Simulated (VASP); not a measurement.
# P (P6_3/mmc) in VASP: a series of runs

The runs below take P through single point, relaxation of cell and atoms, with LDA.

All numbers are computed with VASP 6.6.1; they aren't measurements. Logs are shortened: lines on timing, memory, paths and dates and some standing lists are left out, and cuts for length are marked.

**1. The cell of the first run**

It takes space group P6_3/mmc (No. 194, hexagonal). The conventional cell has a = 2.598 Å, b = 2.598 Å, c = 9.585 Å, α = 90.00°, β = 90.00°, γ = 120.00°. P (site symmetry -3m) has 12 P at 2.60 to 2.83 Å within 3.4 Å. Within 3.4 Å of P (site symmetry -6m2) lie 12 P at 2.60 to 2.83 Å.

This isn't the form of P at room conditions, which is orthorhombic.

**2. Single point, LDA**

The input, INCAR:

```
SYSTEM = P
  PREC = Accurate
  ENCUT = 500
  EDIFF = 1E-6
  ISMEAR = -1
  SIGMA = 0.1
  LREAL = .FALSE.
  LASPH = .TRUE.
  NELM = 120
  ALGO = Normal
  ISIF = 2
  LWAVE = .FALSE.
  LCHARG = .FALSE.
  NBANDS = 18
  GGA_COMPAT = .FALSE.
```

The input, KPOINTS:

```
Automatic mesh
0
G
  13 13 4
  0 0 0
```

The input, POSCAR:

```
P
1.0
    2.5979803889      0.0000000000      0.0000000000
   -1.2989901945      2.2499170154      0.0000000000
    0.0000000000      0.0000000000      9.5849386483
P
4
Direct
    0.0000000000      1.0000000000      1.0000000000
    0.0000000000      1.0000000000      0.5000000000
    0.3333333333      0.6666666667      0.2500000000
    0.6666666667      0.3333333333      0.7500000000
```

Potentials or basis: VASP PAW LDA potentials, release 64 (P).

Run with:

```
$ cat potpaw_LDA.64/P/POTCAR > POTCAR
$ mpirun -np 1 vasp_std > vasp.out
```

OUTCAR:

```text
SYSTEM = P
   PREC = Accurate
   ENCUT = 500
   EDIFF = 1E-6
   ISMEAR = -1
   LREAL = .FALSE.
   LASPH = .TRUE.
   NELM = 120
   ISIF = 2

 ion  position               nearest neighbor table
   1  0.000  0.000  0.000-   3 2.83   4 2.83   4 2.83   3 2.83   4 2.83   3 2.83
   2  0.000  0.000  0.500-   3 2.83   4 2.83   4 2.83   3 2.83   4 2.83   3 2.83
   3  0.333  0.667  0.250-   1 2.83   2 2.83   1 2.83   2 2.83   1 2.83   2 2.83
   4  0.667  0.333  0.750-   1 2.83   2 2.83   1 2.83   2 2.83   1 2.83   2 2.83

  LATTYP: Found a hexagonal cell.
 ALAT       =     2.5979803889
 C/A-ratio  =     3.6893806779

  Lattice vectors:

 A1 = (   2.5979803889,   0.0000000000,   0.0000000000)
 A2 = (  -1.2989901945,   2.2499170154,   0.0000000000)
 A3 = (   0.0000000000,   0.0000000000,   9.5849386483)

Analysis of symmetry for initial positions (statically):
=====================================================================
 Subroutine PRICEL returns:
 Original cell was already a primitive cell.

 Routine SETGRP: Setting up the symmetry group for a
 hexagonal supercell.

 Subroutine GETGRP returns: Found 24 space group operations
 (whereof 12 operations were pure point group operations)
 out of a pool of 24 trial point group operations.

The static configuration has the point symmetry D_3d.
 The point group associated with its full space group is D_6h.

Analysis of symmetry for dynamics (positions and initial velocities):
=====================================================================
 Subroutine PRICEL returns:
 Original cell was already a primitive cell.

 Routine SETGRP: Setting up the symmetry group for a
 hexagonal supercell.

 Subroutine GETGRP returns: Found 24 space group operations
 (whereof 12 operations were pure point group operations)
 out of a pool of 24 trial point group operations.

The dynamic configuration has the point symmetry D_3d.
 The point group associated with its full space group is D_6h.

 Subroutine INISYM returns: Found 24 space group operations
 (whereof 12 operations are pure point group operations),
 and found     1 'primitive' translations

----------------------------------------------------------------------------------------

                                     Primitive cell

  volume of cell :      56.0263

  direct lattice vectors                    reciprocal lattice vectors
     2.597980389  0.000000000  0.000000000     0.384914376  0.222230419  0.000000000
    -1.298990194  2.249917015  0.000000000     0.000000000  0.444460837  0.000000000
     0.000000000  0.000000000  9.584938648     0.000000000  0.000000000  0.104330350

  length of vectors
     2.597980389  2.597980389  9.584938648     0.444460837  0.444460837  0.104330350

  position of ions in fractional coordinates (direct lattice)
     0.000000000  0.000000000  0.000000000
     0.000000000  0.000000000  0.500000000
     0.333333333  0.666666667  0.250000000
     0.666666667  0.333333333  0.750000000

  ion indices of the primitive-cell ions
   primitive index   ion index
                 1           1
                 2           2
                 3           3
                 4           4

----------------------------------------------------------------------------------------

 KPOINTS: Automatic mesh

Automatic generation of k-mesh.
 Grid dimensions read from file:
 generate k-points for:   13   13    4

 Generating k-lattice:

  Cartesian coordinates                     Fractional coordinates (reciprocal lattice)
     0.029608798  0.017094648  0.000000000     0.076923077 -0.000000000  0.000000000
     0.000000000  0.034189295  0.000000000     0.000000000  0.076923077  0.000000000
     0.000000000  0.000000000  0.026082587     0.000000000  0.000000000  0.250000000

  Length of vectors
     0.034189295  0.034189295  0.026082587

  Shift w.r.t. Gamma in fractional coordinates (k-lattice)
     0.000000000  0.000000000  0.000000000

 Subroutine IBZKPT returns following result:
 ===========================================

 Found     63 irreducible k-points:

 Following reciprocal coordinates:
            Coordinates               Weight
  0.000000  0.000000  0.000000      1.000000
  0.076923  0.000000  0.000000      6.000000
  0.153846 -0.000000  0.000000      6.000000
  0.230769  0.000000  0.000000      6.000000
  0.307692 -0.000000  0.000000      6.000000
  0.384615 -0.000000  0.000000      6.000000
[... 16 lines left out ...]
  0.076923  0.000000  0.250000     12.000000
  0.153846 -0.000000  0.250000     12.000000
 [... further k-points ...]
   k-points           NKPTS =     63   k-points in BZ     NKDIM =     63   number of bands    NBANDS=     18
   number of dos      NEDOS =    301   number of ions     NIONS =      4
   total plane-waves  NPLWV =  28000
   dimension x,y,z NGX =    20 NGY =   20 NGZ =   70
   dimension x,y,z NGXF=    40 NGYF=   40 NGZF=  140
   ions per type =               4
   NGX,Y,Z   is equivalent  to a cutoff of  12.80, 12.80, 12.14 a.u.
   NGXF,Y,Z  is equivalent  to a cutoff of  25.60, 25.60, 24.28 a.u.
 SYSTEM =  P
   PREC   = accura    normal or accurate (medium, high low for compatibility)
   ISTART =      0    job   : 0-new  1-cont  2-samecut
   ICHARG =      2    charge: 1-file 2-atom 10-const
   ISPIN  =      1    spin polarized calculation?
   LNONCOLLINEAR =      F non collinear calculations
   LSORBIT =      F    spin-orbit coupling
   LASPH  =      T    aspherical Exc in radial PAW
   ENCUT  =  500.0 eV  36.75 Ry    6.06 a.u.   4.74  4.74 17.48*2*pi/ulx,y,z
   NELM   =    120;   NELMIN=  2; NELMDL= -5     # of ELM steps
   EDIFF  = 0.1E-05   stopping-criterion for ELM
   LREAL  =      F    real-space projection
[... 7 lines left out ...]
   TEBEG  =    0.0;   TEEND  =   0.0 temperature during run
   PSTRESS=    0.0 pullay stress
   NELECT =      20.0000    total number of electrons
   NUPDOWN=      -1.0000    fix difference up-down
   EMIN   =  10.00;   EMAX   =-10.00  energy-range for DOS
   EFERMI =   0.00;   METHOD = LEGACY
   ISMEAR =    -1;   SIGMA  =   0.10  broadening in eV -4-tet -1-fermi 0-gaus
   EFERMI_NEDOS =   21; number of points for ismear=-14 and -15
   IALGO  =     38    algorithm
   IMIX   =      4    mixing-type and parameters
     AMIX     =   0.40;   BMIX     =  1.00
     AMIX_MAG =   1.60;   BMIX_MAG =  1.00
  volume/ion in A,a.u.               =      14.01        94.52
  Fermi-wavevector in a.u.,A,eV,Ry     =   1.161326  2.194588 18.349889  1.348679
  Thomas-Fermi vector in A             =   2.297899
   LORBIT       =      0    0 simple, 1 ext, 2 COOP (PROOUT), +10 PAW based schemes
   GGA     = CA    functional components
   LHFCALC =     F    Hartree Fock is set to
   AEXX    =    0.0000 exact exchange contribution
   IVDW    =     0    specifies the selected vdW correction
   LEPSILON=     F    determine dielectric tensor
   LRPA    =     F    only Hartree local field effects (RPA)
 non-spin polarized calculation
  energy-cutoff  :      500.00
  volume of cell :       56.03
 maximum number of plane-waves:      1451
 NGX is ok and might be reduce to    20

 number of electron      20.0000000 magnetization

 Free energy of the ion-electron system (eV)
  ---------------------------------------------------
  ext. energy  EPLUGINS =         0.00000000
  ---------------------------------------------------
  free energy    TOTEN  =       -21.42923859 eV

  energy without entropy =      -21.37434870  energy(sigma->0) =      -21.40179364

 E-fermi :  10.2083     XC(G=0): -11.6950

 val. band max:       10.2077155795   @ k =   0.2308   0.0000   0.2500
 cond. band min:      10.2706821643   @ k =   0.2308   0.2308   0.2500
 fundamental gap:      0.0629665849
 Fermi energy:        10.2083213330

 k-point     1 :       0.0000    0.0000    0.0000
  band No.  band energies     occupation
      1      -6.4533      2.00000
      2      -5.0239      2.00000
      3      -4.9752      2.00000
      4      -1.9797      2.00000
      5       1.6939      2.00000
      6       7.4429      2.00000
[... 10 lines left out ...]
     17      19.0619      0.00000
     18      22.1941      0.00000

 k-point     2 :       0.0769    0.0000    0.0000
  band No.  band energies     occupation
      1      -6.2881      2.00000
      2      -4.8598      2.00000
      3      -4.8111      2.00000
      4      -1.8184      2.00000
      5       1.8520      2.00000
      6       7.5888      2.00000
[... 10 lines left out ...]
     17      19.5319      0.00000
     18      21.3173      0.00000

 k-point     3 :       0.1538   -0.0000    0.0000
  band No.  band energies     occupation
      1      -5.7937      2.00000
      2      -4.3688      2.00000
      3      -4.3202      2.00000
      4      -1.3361      2.00000
      5       2.3249      2.00000
      6       8.0190      2.00000
[... 10 lines left out ...]
     17      19.4415      0.00000
     18      19.8779      0.00000

 k-point     4 :       0.2308    0.0000    0.0000
  band No.  band energies     occupation
      1      -4.9733      2.00000
      2      -3.5547      2.00000
      3      -3.5063      2.00000
      4      -0.5393      2.00000
      5       3.1072      2.00000
      6       8.6766      2.00000
[... 375 lines left out ...]
      4      -2.4301      2.00000
      5       2.3185      2.00000
      6       5.4837      2.00000
[... 10 lines left out ...]
     17      19.9989      0.00000
     18      22.2972      0.00000

 k-point    23 :       0.0769    0.0000    0.2500
  band No.  band energies     occupation
      1      -6.1958      2.00000
      2      -5.4642      2.00000
      3      -4.0511      2.00000
      4      -2.2683      2.00000
      5       2.4757      2.00000
      6       5.6354      2.00000
[... 10 lines left out ...]
     17      20.3190      0.00000
     18      21.3094      0.00000

 k-point    24 :       0.1538   -0.0000    0.2500
  band No.  band energies     occupation
      1      -5.7016      2.00000
      2      -4.9717      2.00000
      3      -3.5622      2.00000
      4      -1.7845      2.00000
      5       2.9456      2.00000
      6       6.0866      2.00000
[... 10 lines left out ...]
     17      19.5985      0.00000
     18      19.7186      0.00000

 [... further k-points ...]

------------------------ aborting loop because EDIFF is reached ----------------------------------------

  FORCE on cell =-STRESS in cart. coord.  units (eV):
  Direction    XX          YY          ZZ          XY          YZ          ZX
  --------------------------------------------------------------------------------------
  -------------------------------------------------------------------------------------
  Total       -0.0245346     -0.0245346     -0.0216173      0.0000000      0.0000000      0.0000000
  in kB       -0.7016134     -0.7016134     -0.6181887      0.0000000      0.0000000      0.0000000
  external PRESSURE =      -0.6738052 kB  Pullay stress =       0.0000000 kB

 VOLUME and BASIS-vectors are now :
 -----------------------------------------------------------------------------
  energy-cutoff  :      500.00
  volume of cell :       56.03
      direct lattice vectors                 reciprocal lattice vectors
     2.597980389  0.000000000  0.000000000     0.384914376  0.222230419  0.000000000
    -1.298990194  2.249917015  0.000000000     0.000000000  0.444460837  0.000000000
     0.000000000  0.000000000  9.584938648     0.000000000  0.000000000  0.104330350

 POSITION                                       TOTAL-FORCE (eV/Angst)
 -----------------------------------------------------------------------------------
      0.00000      0.00000      0.00000         0.000000      0.000000      0.000000
      0.00000      0.00000      4.79247        -0.000000      0.000000      0.000000
     -0.00000      1.49994      2.39623         0.000000     -0.000000      0.000000
      1.29899      0.74997      7.18870        -0.000000      0.000000     -0.000000
 -----------------------------------------------------------------------------------
    total drift:                                0.000000      0.000000      0.000000

  FREE ENERGIE OF THE ION-ELECTRON SYSTEM (eV)
  ---------------------------------------------------
  free  energy   TOTEN  =       -21.4292385879 eV

  energy  without entropy=      -21.3743487011  energy(sigma->0) =      -21.40179364
```

Wall time 73 s (1 thread of Intel Xeon (Emerald Rapids), shared host); peak memory 0.16 GiB.

What came out:

```yaml
Free_energy: -21.4292 eV
Pressure: -0.1 GPa
Band_gap_on_the_k_mesh: zero (bands 10 and 11 overlap by 10.32 eV)
```

**3. Relaxation of cell and atoms, LDA**

This run uses another cell than the first one, of 15.22 Å³/atom.

The input, INCAR:

```
SYSTEM = P
PREC     = Accurate       ! precision mode
ENCUT    = 500            ! plane-wave cutoff, eV
EDIFF    = 1E-7           ! SCF threshold, eV
ISMEAR   = -1             ! smearing method
SIGMA    = 0.1            ! smearing width, eV
LREAL    = .False.        ! projectors in reciprocal space
LASPH    = .True.         ! aspherical terms in the spheres
NELM     = 120            ! most SCF steps
ALGO     = Normal         ! electronic algorithm
ISIF     = 3              ! what is computed and relaxed
LWAVE    = .False.        ! write WAVECAR
LCHARG   = .False.        ! write CHGCAR
GGA      = CA             ! functional
IBRION   = 2              ! ionic algorithm
NSW      = 80             ! ionic steps
EDIFFG   = -0.01          ! ionic threshold
GGA_COMPAT= .False.      
NELMIN   = 4
```

The input, KPOINTS:

```
regular mesh
0
Gamma
  13 13 4
  0 0 0
```

The input, POSCAR:

```
P
1.0
    2.7818573800      0.0000000000      0.0000000000
   -1.3909286900      2.4091591608      0.0000000000
    0.0000000000      0.0000000000      9.0855462031
P
4
Direct
    0.0000000000      0.0000000000      0.0000000000
    0.0000000000      0.0000000000      0.5000000000
    0.3333333333      0.6666666667      0.2500000000
    0.6666666667      0.3333333333      0.7500000000
```

Potentials or basis: VASP PAW LDA potentials, release 64 (P).

Run with:

```
$ cat potpaw_LDA.64/P/POTCAR > POTCAR
$ mpirun -np 1 vasp_std > vasp.out
```

OUTCAR:

```text
SYSTEM = P
   PREC = Accurate
   ENCUT = 500
   EDIFF = 1E-7
   ISMEAR = -1
   LREAL = .False.
   LASPH = .True.
   NELM = 120
   ISIF = 3
   GGA = CA
   IBRION = 2
   NSW = 80
   EDIFFG = -0.01
   NELMIN = 4

 ion  position               nearest neighbor table
   1  0.000  0.000  0.000-   3 2.78   4 2.78   4 2.78   3 2.78   4 2.78   3 2.78
   2  0.000  0.000  0.500-   3 2.78   4 2.78   4 2.78   3 2.78   4 2.78   3 2.78
   3  0.333  0.667  0.250-   1 2.78   2 2.78   1 2.78   2 2.78   1 2.78   2 2.78
   4  0.667  0.333  0.750-   1 2.78   2 2.78   1 2.78   2 2.78   1 2.78   2 2.78

  LATTYP: Found a hexagonal cell.
 ALAT       =     2.7818573800
 C/A-ratio  =     3.2660000000

  Lattice vectors:

 A1 = (   2.7818573800,   0.0000000000,   0.0000000000)
 A2 = (  -1.3909286900,   2.4091591608,   0.0000000000)
 A3 = (   0.0000000000,   0.0000000000,   9.0855462031)

Analysis of symmetry for initial positions (statically):
[... 711 lines left out ...]

 number of electron      20.0000000 magnetization

------------------------ aborting loop because EDIFF is reached ----------------------------------------
[... 71 lines left out ...]
--------------------------------------- Ionic step       12  -------------------------------------------

 number of electron      19.9999999 magnetization

 Free energy of the ion-electron system (eV)
  ---------------------------------------------------
  ext. energy  EPLUGINS =         0.00000000
  ---------------------------------------------------
  free energy    TOTEN  =       -21.43076341 eV

  energy without entropy =      -21.37592611  energy(sigma->0) =      -21.40334476

 E-fermi :  10.2281     XC(G=0): -11.7006

 val. band max:       10.2234473118   @ k =   0.2308  -0.0000   0.2500
 cond. band min:      10.2924354362   @ k =   0.2308   0.2308   0.2500
 fundamental gap:      0.0689881244
 Fermi energy:        10.2280713978

 k-point     1 :       0.0000    0.0000    0.0000
  band No.  band energies     occupation
      1      -6.4473      2.00000
      2      -5.0145      2.00000
      3      -4.9660      2.00000
      4      -1.9592      2.00000
      5       1.7026      2.00000
      6       7.4675      2.00000
      7       7.4916      2.00000
      8      14.9420      0.00000
      9      16.9813      0.00000
     10      16.9813      0.00000
     11      17.5535      0.00000
     12      17.5535      0.00000
     13      17.6227      0.00000
     14      17.6227      0.00000
[... 422 lines left out ...]
  FREE ENERGIE OF THE ION-ELECTRON SYSTEM (eV)
  ---------------------------------------------------
  free  energy   TOTEN  =       -21.4307634087 eV

  energy  without entropy=      -21.3759261053  energy(sigma->0) =      -21.40334476

 reached required accuracy - stopping structural energy minimisation
```

OSZICAR:

```text
N       E                     dE             d eps       ncg     rms          rms(c)
DAV:   1     0.540587514466E+02    0.54059E+02   -0.85636E+03  1764   0.119E+03
DAV:   2    -0.174953584228E+02   -0.71554E+02   -0.68709E+02  2398   0.172E+02
[... 96 lines left out ...]
  11 F= -.21430741E+02 E0= -.21403247E+02  d E =-.211290E-03
       N       E                     dE             d eps       ncg     rms          rms(c)
DAV:   1    -0.214307967126E+02   -0.55506E-04   -0.24026E-03  1920   0.305E-01    0.350E-02
DAV:   2    -0.214307767634E+02    0.19949E-04   -0.11104E-04  2154   0.755E-02    0.183E-02
DAV:   3    -0.214307633814E+02    0.13382E-04   -0.23761E-05  2142   0.292E-02    0.334E-03
DAV:   4    -0.214307634164E+02   -0.34966E-07   -0.19123E-06  2218   0.923E-03    0.179E-03
DAV:   5    -0.214307634087E+02    0.76374E-08   -0.33837E-08  1176   0.138E-03
  12 F= -.21430763E+02 E0= -.21403345E+02  d E =-.233526E-03
```

It took 7 min on 1 thread of Intel Xeon (Emerald Rapids), shared host; peak memory 0.17 GiB.

Results:

| Item | Value |
| --- | --- |
| Free energy | -21.4308 eV |
| Relaxed volume | 13.99 Å³/atom |
| Relaxed cell | a = 2.597 Å, b = 2.597 Å, c = 9.577 Å, α = 90.00°, β = 90.00°, γ = 120.00° |
| Space group after relaxing (to 0.1 Å) | P6_3/mmc (No. 194) |
| Energy gained by relaxing | 57.7 meV/atom |
| Ionic steps | 12 |
| Pressure after relaxing | 0.1 GPa |

The path:
```
step  energy change (eV)  largest force (eV/Å)  pressure (GPa)  volume (Å³)
   1              0.0000                0.0000           -8.03        60.89
   2             -0.1404                0.0000            2.31        54.41
   3             -0.1475                0.0000            0.17        55.48
   4             -0.1569                0.0000            0.24        55.43
   5             -0.1875                0.0000            0.55        55.24
   6             -0.2206                0.0000            2.56        54.74
   7             -0.2234                0.0000            1.87        54.88
   8             -0.2301                0.0000            0.71        55.60
   9             -0.2307                0.0000            0.25        55.90
  10             -0.2307                0.0000            0.28        55.88
  11             -0.2309                0.0000            0.12        55.93
  12             -0.2310                0.0000            0.06        55.96
```

Final structure:
```cif
data_structure
_symmetry_space_group_name_H-M 'P 1'
_symmetry_Int_Tables_number 1
_cell_length_a 2.5974
_cell_length_b 2.5974
_cell_length_c 9.5769
_cell_angle_alpha 90.000
_cell_angle_beta 90.000
_cell_angle_gamma 120.000
_cell_volume 55.96
loop_
_atom_site_label
_atom_site_type_symbol
_atom_site_fract_x
_atom_site_fract_y
_atom_site_fract_z
_atom_site_occupancy
P1 P 0.00000 0.00000 0.00000 1
P2 P 0.00000 0.00000 0.50000 1
P3 P 0.33333 0.66667 0.25000 1
P4 P 0.66667 0.33333 0.75000 1
```

Levels at points of the mesh, in eV from the Fermi level:
```csv
k point,band 8,band 9,band 10,band 11,band 12,band 13
"(0.00, 0.00, 0.00)",4.71,6.75,6.75,7.33,7.33,7.39
"(0.00, 0.00, 0.50)",1.55,6.92,6.92,6.92,6.92,7.87
```

Caveat: the highest band isn't always empty, so the run may have too few bands.

The gap in the log of VASP goes by the Fermi energy; the results here count the filled bands.

Checking the settings:

The output of one of the VASP runs behind these results (P, LDA, 13×13×4 mesh) holds a warning:

```
Your highest band is occupied at some k-points! Unless you are
performing a calculation for an insulator or semiconductor, without
unoccupied bands, you have included TOO FEW BANDS!! Please increase
the parameter NBANDS in file INCAR to ensure that the highest band
is unoccupied at all k-points. It is always recommended to include
a few unoccupied bands to accelerate the convergence of
molecular-dynamics runs (even for insulators or semiconductors),
since the presence of unoccupied bands improves wavefunction
prediction and helps to suppress 'band-crossings'.
```

With 14 bands the highest one wasn't always empty. A run without an empty band can't tell whether further states should be occupied, and if they should, its results are off.

The run was repeated with this line in the INCAR, all else as before:

```
NBANDS = 20
```

The warning no longer appears.

|  | first run | second run |
| --- | --- | --- |
| energy per atom, σ → 0 (eV) | -5.3508 | -5.3508 |
| relaxed volume per atom (Å³) | 13.99 | 13.99 |
| relaxed length of the first cell vector (Å) | 2.597 | 2.597 |
| relaxed length of the third cell vector (Å) | 9.577 | 9.577 |

Here the values hardly move, which could only be known by checking.

Both runs used VASP 6.6.1, the later one in a build with local bug fixes. The second took 224 s on one core of an Intel Xeon Platinum 8375C, on a shared host.
